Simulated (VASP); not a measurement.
Wanted: the native input for a VASP 6.6.1 run.

| Property | Result |
| --- | --- |
| Task | relaxation of cell and atoms |
| Functional | PBE |
| Potentials or basis | VASP PAW PBE potentials, release 64 (Si, C) |
| Cutoff | 600 eV |
| k mesh | 4 × 4 × 4 |
| Occupations | gaussian, width 0.1 eV |
| Spin | no spin polarisation |
| Dipole correction | no |
| Further INCAR settings | ALGO = Normal; EDIFF = 1e-07; IBRION = 2; EDIFFG = -0.04; NSW = 90; ISIF = 3 |

The structure of Si4C lies in POSCAR:

```
Si4C
1.0
    0.0000000000      3.3063917500      3.3063917500
    3.3063917500      0.0000000000      3.3063917500
    3.3063917500      3.3063917500      0.0000000000
Si C
4 1
Direct
    0.3734302600      0.3734302600      0.3734302600
    0.3734302600      0.3734302600      0.8797092300
    0.3734302600      0.8797092300      0.3734302600
    0.8797092300      0.3734302600      0.3734302600
    0.0000000000      0.0000000000      0.0000000000
```

One way to write it, as run:

INCAR

```
SYSTEM = Si4C
PREC = Accurate
ENCUT = 600
EDIFF = 1E-7
ISMEAR = 0
SIGMA = 0.1
LREAL = .False.
LASPH = .True.
NELM = 80
ALGO = Normal
ISIF = 3
LWAVE = .False.
LCHARG = .False.
GGA = PE
IBRION = 2
NSW = 90
EDIFFG = -0.04
```

KPOINTS

```
Automatic mesh
0
Gamma
  4 4 4
  0 0 0
```

Potentials or basis: VASP PAW PBE potentials, release 64 (Si, C).

Run with:

```sh
$ cat potpaw_PBE.64/Si/POTCAR potpaw_PBE.64/C/POTCAR > POTCAR
$ mpirun -np 1 vasp_std > vasp.out
```

It gave:

| Property | Result |
| --- | --- |
| Relaxed volume | 16.74 Å³/atom |
| Relaxed cell | a = 4.910 Å, b = 4.910 Å, c = 4.910 Å, α = 60.00°, β = 60.00°, γ = 60.00° |
| Space group after relaxing (to 0.05 Å) | F-43m (No. 216) |
| Energy gained by relaxing | 114.3 meV/atom |
| Ionic steps | 5 |
| Pressure after relaxing | -0.2 GPa |
| Largest force after relaxing | 0.031 eV/Å |

Caveat: the k points lie up to 0.39 Å⁻¹ apart in the final cell; the volume moved by over 15 % at a fixed basis, so the end points are rough.

Wall time 2.4 min on 1 thread of AMD EPYC 7R13, with other jobs on the host, peak memory 0.2 GiB.

Follow-up:

There is a warning in the output of the VASP run above:

```
Your highest band is occupied at some k-points! Unless you are
performing a calculation for an insulator or semiconductor, without
unoccupied bands, you have included TOO FEW BANDS!! Please increase
the parameter NBANDS in file INCAR to ensure that the highest band
is unoccupied at all k-points. It is always recommended to include
a few unoccupied bands to accelerate the convergence of
molecular-dynamics runs (even for insulators or semiconductors),
since the presence of unoccupied bands improves wavefunction
prediction and helps to suppress 'band-crossings'.
```

With 14 bands the highest one wasn't always empty. A run without an empty band can't tell whether further states should be occupied, and if they should, its results are off.

So the calculation was run again with this line in the INCAR, and nothing else changed:

```
NBANDS = 20
```

The warning no longer appears.

|  | first run | second run |
| --- | --- | --- |
| relaxed volume per atom (Å³) | 16.74 | 16.74 |
| relaxed length of the first cell vector (Å) | 4.910 | 4.910 |

Here the values hardly move, which could only be known by checking.

Both runs used VASP 6.6.1, the later one in a build with local bug fixes. The second took 68 s on one core of an Intel Xeon Platinum 8375C, on a shared host.
